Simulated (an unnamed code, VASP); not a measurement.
# SiC (Moissanite 3C) in two plane-wave programs

Wanted: the spread between two codes on one cell, functional and k mesh. The structure shown comes from an earlier run, which isn't shown and may have moved the atoms alone.

Method: plane waves, with VASP 6.6.1 beside it; LDA, in the unnamed code.

## 1. Set-up

Symmetry: F-43m, No. 216, cubic system. Conventional cell: a = 4.674 Å, b = 4.674 Å, c = 4.674 Å, α = 90.00°, β = 90.00°, γ = 90.00°. Nearest to Si lie 4 C at 2.02 Å. Nearest to C lie 4 Si at 2.02 Å. Farther neighbours are not listed.

## 2. The unnamed code: elastic constants, LDA, pair 1

The unnamed code runs on its default PAW (the set named soft_2) files.

Elastic constants are differences of stresses under small strains, so they test the stress and the mesh.

Contents of input.yaml:

```yaml
crystal:
  lattice:
    - [0.0, 2.3368428117, 2.3368428117]
    - [2.3368428117, 0.0, 2.3368428117]
    - [2.3368428117, 2.3368428117, 0.0]
  atoms:
    - { symbol: Si, position: [0.0, 0.0, 0.0] }
    - { symbol: C, position: [0.25, 0.25, 0.25] }
kpoints:
  mp_grid: { grid: [1, 1, 1] }
hamiltonian:
  xc: lda
scf:
  occupations: { method: gaussian, width: 0.02 }
output:
  forces: true
  stress: true
  eigenvalues: true
elastic:
  mode: relaxed_ion
  stencil: two_point
```

The run is started by

```
$ dft run input.yaml --threads 4 --pin off --max-ram 8192MiB --backend cpu --events-out ev --progress --plain --runs-dir out
```

Numbers of over 12 decimals in the logs are rounded to 6 here.

The program printed:

```text
Engine: dft, aarch64-unknown-linux-gnu
Pseudopotentials: kind: paw
Pseudopotential: Si, paw, valence charge 4, recommended cutoff 420 eV (normal), Si.paw
Pseudopotential: C, paw, valence charge 4, recommended cutoff 420 eV (normal), C.paw
Functional definition: SPW92
  exchange = slater_x
  correlation = pw_c
Crystal: 2 atoms, lattice volume = 25.522 Å³
Basis set: ecut = 420 eV, 531 PW (Γ)
Bands: 8, of which v1, the nominal top of the filled ones, is band 4 counted from 1 (3 counted from 0)
Symmetry: 24 space group operations
Space group: F-43m (ITA 216), of the structure as read, at distance tolerance 2.9e-5 Å
k-points: 1
Non-local potential: Si, projectors of the file, l = 0: 2, l = 1: 2, l = 2: 2
Non-local potential: C, projectors of the file, l = 0: 2, l = 1: 2, l = 2: 1
PAW form: soft (Blöchl's): semilocal exchange-correlation on the pseudo side does not see the compensation charge
PAW frozen core: Si, regenerated for the run's functional, and the local potential with it (the file was generated under x = pbe(κ = 0.804, μ = 0.219515), c = pbe(β = 0.066725))
PAW frozen core: C, regenerated for the run's functional, and the local potential with it (the file was generated under x = pbe(κ = 0.804, μ = 0.219515), c = pbe(β = 0.066725))
PAW one-centre angular grid: Si, 110 points (default); XC on 64 Gauss nodes
PAW one-centre angular grid: C, 110 points (default); XC on 64 Gauss nodes
Initial density: superposition of atomic densities (neutral atoms: chi_scale 0, normalization atom), corrected by the library's trained network
Initial wavefunctions: pseudopotential atomic-orbital guess
Functional: x = slater, c = lda
SCF iter   1: F=—  HF=-836.060953 eV  |F-HF|=—  |Δ(HF+E_count)|=         —  Δρ=1.39e-1  dr2=6.13e0  ethr=1.77e-3  ⟨swp⟩=5.0  Hψ=60  notcnv=0
preconditioner: auto → none  [insulator: Δε(μ)=3.822 eV  Ē_g=8.746 eV  σ=0.020 eV  W_gap=1.00  n_scr=0 (ndim 8)  ℏωp=20.8 eV  f_vac=0.000  D(μ)=0.00/eV (n_scr^D=0)  ε∞_Penn≈6.7]
SCF iter   2: F=—  HF=-834.516781 eV  |F-HF|=—  |Δ(HF+E_count)|=    1.54e0  Δρ=7.89e-2  dr2=1.36e0  ethr=1.77e-3  ⟨swp⟩=4.0  Hψ=31  notcnv=0
SCF iter   3: F=—  HF=-834.215947 eV  |F-HF|=—  |Δ(HF+E_count)|=   3.01e-1  Δρ=2.39e-2  dr2=7.29e-2  ethr=1.77e-3  ⟨swp⟩=2.0  Hψ=16  notcnv=0
SCF iter   4: F=—  HF=-834.210958 eV  |F-HF|=—  |Δ(HF+E_count)|=   4.99e-3  Δρ=2.64e-3  dr2=1.27e-3  ethr=9.11e-4  ⟨swp⟩=2.0  Hψ=12  notcnv=0
SCF iter   5: F=—  HF=-834.211009 eV  |F-HF|=—  |Δ(HF+E_count)|=   5.09e-5  Δρ=6.83e-4  dr2=5.86e-5  ethr=1.59e-5  ⟨swp⟩=3.0  Hψ=12  notcnv=0
SCF iter   6: F=—  HF=-834.210997 eV  |F-HF|=—  |Δ(HF+E_count)|=   1.19e-5  Δρ=2.57e-4  dr2=1.03e-5  ethr=7.32e-7  ⟨swp⟩=2.0  Hψ=12  notcnv=0
SCF iter   7: F=—  HF=-834.210994 eV  |F-HF|=—  |Δ(HF+E_count)|=   2.33e-6  Δρ=6.54e-5  dr2=7.46e-7  ethr=1.29e-7  ⟨swp⟩=1.0  Hψ=8  notcnv=0
SCF iter   8: F=—  HF=-834.210995 eV  |F-HF|=—  |Δ(HF+E_count)|=   7.11e-7  Δρ=7.31e-6  dr2=1.68e-8  ethr=9.32e-9  ⟨swp⟩=2.0  Hψ=11  notcnv=0
SCF iter   9: F=—  HF=-834.210995 eV  |F-HF|=—  |Δ(HF+E_count)|=   5.16e-9  Δρ=5.17e-7  dr2=6.08e-11  ethr=2.10e-10  ⟨swp⟩=2.0  Hψ=11  notcnv=0
SCF iter  10: F=—  HF=-834.210995 eV  |F-HF|=—  |Δ(HF+E_count)|=  1.58e-10  Δρ=1.35e-7  dr2=1.87e-12  ethr=7.60e-13 (applied; sched 1.00e-12)  ⟨swp⟩=3.0  Hψ=12  notcnv=0
[...]
SCF 1 converged in 11 iterations: F = -834.210995 eV  dr2 = 4.43e-14
  greatest PAW one-centre occupation: 0.577 electrons in one spin orbital (limit 2), on the C atom at site 1 (counted from 0), in its partial waves of l = 1
Crystal: 2 atoms, lattice volume = 25.471 Å³
Symmetry: 8 space group operations
Initial density: handed on by an earlier stage of this run
Initial wavefunctions: those handed on with the density
[...]
preconditioner: auto → none  [insulator: Δε(μ)=3.535 eV  Ē_g=7.580 eV  σ=0.020 eV  W_gap=1.00  n_scr=0 (ndim 8)  ℏωp=20.8 eV  f_vac=0.000  D(μ)=0.00/eV (n_scr^D=0)  ε∞_Penn≈8.5]
[...]
SCF 7 converged in 6 iterations: F = -834.211067 eV  dr2 = 2.87e-19
[...]
SCF 8 converged in 8 iterations: F = -834.211020 eV  dr2 = 1.17e-14
relax step   1: F+E_penalty+E_count = -834.21101974 eV  Δ(F+E_penalty+E_count) = +0.000e0 eV  max|allowed force component| = 2.500e-2 eV/Å  Δτ_max = 0.0000 Å  (8 SCF iters, accepted)
[...]
preconditioner: auto → none  [insulator: Δε(μ)=3.506 eV  Ē_g=7.559 eV  σ=0.020 eV  W_gap=1.00  n_scr=0 (ndim 8)  ℏωp=20.8 eV  f_vac=0.000  D(μ)=0.00/eV (n_scr^D=0)  ε∞_Penn≈8.6]
[...]
SCF 9 converged in 7 iterations: F = -834.211067 eV  dr2 = 4.31e-14
relax step   2: F+E_penalty+E_count = -834.21106717 eV  Δ(F+E_penalty+E_count) = -4.743e-5 eV  max|allowed force component| = 2.652e-6 eV/Å  Δτ_max = 0.0019 Å  (7 SCF iters, accepted)
[...]
SCF iter   1: F=—  HF=-834.211067 eV  |F-HF|=—  |Δ(HF+E_count)|=         —  Δρ=2.05e-8  dr2=5.39e-14  ethr=1.00e-12  ⟨swp⟩=2.0  Hψ=64  notcnv=0
iter 2 did not close the SCF: its close was put off for the readings that it lacked (scf_convergence_deferred on its scf_iter line)
SCF iter   2: F=-834.211067 eV  HF=-834.211067 eV  |F-HF|=2.27e-13  |Δ(HF+E_count)|=  1.14e-13  Δρ=8.02e-9  dr2=4.63e-15  ethr=1.25e-15 (applied; sched 1.00e-12)  ⟨swp⟩=2.0  Hψ=11  notcnv=0
iter 3 did not close the SCF: its close was put off for the readings that it lacked (scf_convergence_deferred on its scf_iter line)
SCF iter   3: F=-834.211067 eV  HF=-834.211067 eV  |F-HF|=3.41e-13  |Δ(HF+E_count)|=    0.00e0  Δρ=3.05e-9  dr2=5.98e-16  ethr=1.25e-15 (applied; sched 1.00e-12)  ⟨swp⟩=1.0  Hψ=8  notcnv=0
iter 4 did not close the SCF: its close was put off for the readings that it lacked (scf_convergence_deferred on its scf_iter line)
SCF iter   4: F=-834.211067 eV  HF=-834.211067 eV  |F-HF|=5.68e-13  |Δ(HF+E_count)|=  2.27e-13  Δρ=3.68e-10  dr2=2.57e-17  ethr=1.25e-15 (applied; sched 1.00e-12)  ⟨swp⟩=1.0  Hψ=8  notcnv=0
iter 5 did not close the SCF: its close was put off for the readings that it lacked (scf_convergence_deferred on its scf_iter line)
SCF iter   5: F=-834.211067 eV  HF=-834.211067 eV  |F-HF|=2.27e-13  |Δ(HF+E_count)|=  3.41e-13  Δρ=1.57e-10  dr2=4.44e-18  ethr=1.25e-15 (applied; sched 1.00e-12)  ⟨swp⟩=1.0  Hψ=8  notcnv=0
SCF iter   6: F=-834.211067 eV  HF=-834.211067 eV  |F-HF|=0.00e0  |Δ(HF+E_count)|=  1.14e-13  Δρ=4.84e-11  dr2=4.15e-19  ethr=1.00e-12  ⟨swp⟩=1.0  Hψ=20  notcnv=0
SCF 10 converged in 6 iterations: F = -834.211067 eV  dr2 = 4.15e-19
SCF converged after 11 iterations
Free energy (F): -834.210995 eV
Harris-Foulkes:  -834.210995 eV  (|F-HF|=3.41e-13)
Internal energy: -834.210995 eV  (E = F + TS)
E sigma→0 (E₀):  -834.210995 eV
Fermi energy:    10.604018 eV
--- Per-component energies (eV) ---
  E_band       = 41.103751
  E_kinetic    = 160.500206
  E_local      = -138.149129  (includes V_loc(G=0)·N_el)
  E_nonlocal   = 41.683777
  E_hartree    = 47.501174
  E_xc         = -101.178893
  E_vxc        = -105.327234  (∫ρ·V_xc dr)
  E_paw        = -579.167352  (= ΣΔE_a)
  E_vpaw       = -12.606240  (= ΣTr[D̂ρ^β])
  E_aug_tail   = 0.000025  (compensation charges beyond the density's cutoff)
  E_ewald      = -265.547967
  E_core_change = 0.147163  (= ΣΔE_core)
  E_smearing   = -0.000000  (= −TS)
  E_closure    = 0.000000  (closes the sum)
  Σ components = -834.210995   (vs F -834.210995, Δ=0.00e0)
--- Forces (eV/Å), atoms counted from 1 ---
  atom   1  Si    -0.00000000     0.00000000    -0.00000000
  atom   2  C     -0.00000000     0.00000000    -0.00000000
  max |Σ_I F_I| component: 1.99e-23 eV/Å
--- Stress (GPa, compression-positive) ---
       -0.024877       0.000000      -0.000000
        0.000000      -0.024877       0.000000
       -0.000000       0.000000      -0.024877
  P = ⅓ Tr σ = -0.0249 GPa (-0.249 kbar)
--- Band table (eV) ---
  k-point 0: bands = ["-5.9770", "8.8430", "8.8430", "8.8430", "12.3649", "12.8072", "12.8072", "12.8072"]
--- Elastic constants: 2 strain directions × 2 members + reference (group order 24) ---
  dense FFT box of the reference and of every strained cell: 24×24×24
  strains applied: 11, 23; error gains: componentwise 1.00 (the most a stress slope's error grows in a printed constant), spectral 1.73 (1 for all six strains in a standard setting)
  C = ∂σ_k/∂η_j (tension-positive GPa; Voigt order 11 22 33 23 13 12):
       250.889     43.967     43.967      0.000      0.000      0.000
        43.967    250.889     43.967     -0.000      0.000     -0.000
        43.967     43.967    250.889     -0.000     -0.000     -0.000
         0.000      0.000     -0.000   -227.984     -0.000      0.000
         0.000      0.000     -0.000      0.000   -227.984     -0.000
        -0.000      0.000     -0.000     -0.000     -0.000   -227.984
  reference stress σ⁰ (GPa):      0.025      0.025      0.025     -0.000      0.000     -0.000
  C* (energy form; C + prestress term) asymmetry max|C*_kj − C*_jk| = 7.105e-15 GPa — a small one proves nothing (zero by symmetry where the batch's group is 432, −43m or m−3m); a large one is finite-difference/SCF noise where every solve meets its electron count
  moduli (Voigt/Reuss/Hill, GPa): K = 112.94/112.94/112.94   G = -95.41/810.09/357.34   E = 521.76   ν = -0.270
  mechanically stable: NO (min eigenvalue of sym C = -227.98 GPa)
  strain η (Voigt 11):  stress-route row diagonal C_11 = 250.89 GPa, energy-path curvature d²(F+E_count+ΔE)/dδ²/Ω₀ = 249.61 GPa
         δ    σ_11 (GPa)             F (eV)   n_scf  n_hpsi   n_pw
    -2.000e-3      -0.4804        -834.2109610       7     160    531   relax 0 steps, max|allowed force component| 1.05e-23 eV/Å
     2.000e-3       0.5231        -834.2108670       5     129    531   relax 0 steps, max|allowed force component| 1.08e-23 eV/Å
  strain η (Voigt 23):  stress-route row diagonal C_44 = -227.98 GPa, energy-path curvature d²(F+E_count+ΔE)/dδ²/Ω₀ = -226.89 GPa
         δ    σ_23 (GPa)             F (eV)   n_scf  n_hpsi   n_pw
    -2.000e-3       0.4560        -834.2110672       6     133    531   relax 3 steps, max|allowed force component| 8.03e-6 eV/Å
     2.000e-3      -0.4560        -834.2110672       6     131    531   relax 2 steps, max|allowed force component| 2.65e-6 eV/Å
```

The job ended after 1.6 s (4 threads of Arm Neoverse N1, shared host; peak memory 0.26 GiB).

## Correction: too coarse a k mesh for elastic constants

The run discussed here is from a later part, so its input isn't shown above.

The elastic constants of VASP's elastic run of SiC at LDA with a volume of 12.76 Å³ an atom come from the Γ point alone. They are small differences of stresses, which magnify any error of sampling. VASP doesn't warn of that. The tensor has a negative eigenvalue, which would make the crystal mechanically unstable.

Below, "first run" is VASP's elastic run of SiC at LDA with a volume of 12.76 Å³ an atom. The reruns have denser meshes. The cell needs mending first: a single point on an 18×18×18 mesh shows a stress of up to 33.2 GPa on it. It is relaxed there (ISIF = 3; 2 runs), which takes its volume from 12.76 to 10.15 Å³ an atom, and the series runs on that cell. The relaxation frees the cell's shape and the atoms too, within their symmetry. So the new constants are those of the relaxed structure (space group No. 216), which lies 0.325 eV an atom below the first run's on that mesh, and needn't be the material's lowest.

The rerun's KPOINTS:

```
Automatic mesh
0
Gamma
12 12 12
0 0 0
```

The runs side by side:

| run | k mesh | volume (Å³/atom) | C11 (GPa) | C12 (GPa) | C44 (GPa) |
| --- | --- | --- | --- | --- | --- |
| first run | 1×1×1 | 12.76 | 250.3 | 43.1 | -208.3 |
| the same again | 1×1×1 | 12.76 | 250.3 | 43.1 | -208.3 |
| test | 10×10×10 | 10.15 | 402.0 | 141.8 | 252.8 |
| rerun | 12×12×12 | 10.15 | 402.0 | 141.8 | 252.8 |

The last two rows agree within 0.1 GPa, so the tabulated values have converged to about that. The first run was on 2 MPI ranks of Intel Xeon 6975P-C (Granite Rapids), shared host. The later ones used another build of VASP 6.6.1, on AMD EPYC (Zen 3 and Zen 4) in virtual machines on shared hosts.

C11 goes from 250.3 to 402.0 GPa (+60.6 %), C12 goes from 43.1 to 141.8 GPa and C44 goes from -208.3 to 252.8 GPa. The rerun's tensor is that of a stable crystal, so the instability came from the set-up. The first constants, modes and cell are no properties of SiC. The unnamed code's run of that pair had the same setting and wasn't repeated, so the pair only shows how the two programs differ on such a set-up.

(Part 1 of 3 ends here.)

[Lines on the potential files, build, host, timing and source positions are cut from VASP's logs without a mark.]

[Logs are printed without paths, hosts, clocks, repeated set-up lines and the standing remarks that a program may print on its own settings, such as how far it seeks lower states.]

[Hosts, paths, dates, database ids (printed as entryN), source tags and the programs' standing remarks are cut or masked in the printed files.]

[VASP runs that did not converge can be left out without a line of their own.]
